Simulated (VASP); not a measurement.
Runs of VASP 6.6.1 on Si5Ge. The structure is that of space group Pmmm (No. 47), or close to it. The cells are those of the table. 

```tsv
task	cell	k mesh	cutoff (eV)	gap on the mesh (eV)	pressure (GPa)	relaxed volume (Å³/atom)	largest force (eV/Å)
single point	a = 3.028, b = 3.460, c = 8.918 Å, 6 atoms	6 × 6 × 2	520	none	-0.1	-	(b)
relaxation of cell and atoms	relaxed from a = 2.821, b = 3.990, c = 8.464 Å, 6 atoms	6 × 4 × 2	600	-	0.0	(a)	0.02
single point	a = 2.837, b = 3.685, c = 8.896 Å, 6 atoms	6 × 4 × 2	520	none	0.0	-	0.02
relaxation of cell and atoms	relaxed from a = 2.837, b = 3.685, c = 8.896 Å, 6 atoms	6 × 6 × 2	600	-	-0.2	15.60	0.02
single point	a = 2.821, b = 3.990, c = 8.464 Å, 6 atoms	6 × 4 × 2	520	none	-2.3	-	0.53
```

Alike in all rows: level PBE; potentials or basis VASP PAW PBE potentials, release 64 (Si, Ge_d); no spin polarisation; smearing gaussian 0.1 eV.

**Question.** Estimate the missing entries.

**Answer.** (a) 15.51; (b) 0.01.

Caveats: some runs use coarse meshes; the bands computed are all filled at some k points, so no gap is given (some runs).

A k mesh can miss the band edges, and the runs leave out spin-orbit coupling on Ge.

A gap of «none» marks levels without a gap at the run's occupations.

Wall-clock times with 6 atoms in the input: PBE single point (3 runs), 41 to 48 s each; PBE cell relaxation (2 runs), 6.8 to 10 min each. They ran on one MPI rank of Intel Xeon 6975P-C. Launch command: `mpirun -np 1 vasp_std > vasp.out`. Each time covers all that its run computed. The hosts were shared with other jobs.

Follow-up:

There is a warning in the output of some of the VASP runs behind these results:

```
Your highest band is occupied at some k-points! Unless you are
performing a calculation for an insulator or semiconductor, without
unoccupied bands, you have included TOO FEW BANDS!! Please increase
the parameter NBANDS in file INCAR to ensure that the highest band
is unoccupied at all k-points. It is always recommended to include
a few unoccupied bands to accelerate the convergence of
molecular-dynamics runs (even for insulators or semiconductors),
since the presence of unoccupied bands improves wavefunction
prediction and helps to suppress 'band-crossings'.
```

With so few bands the highest one wasn't always empty. A run without an empty band can't tell whether further states should be occupied, and if they should, its results are off.

Each run in the table below was done again with the change shown and all else as before. The warning no longer appears. No other runs are compared here.

| run | change | quantity | first run | second run |
| --- | --- | --- | --- | --- |
| Si5Ge, PBE, 6×6×2 mesh | NBANDS default → 30 | relaxed volume per atom (Å³) | 15.60 | 15.60 |
| Si5Ge, PBE, 6×4×2 mesh | NBANDS default → 30 | relaxed volume per atom (Å³) | 15.51 | 15.51 |

The values in the table hardly move, which could only be known by checking.

All runs used VASP 6.6.1, the later ones in a build with local bug fixes. The second runs took 9.3 min each on one core of an Intel Xeon, on a shared host.
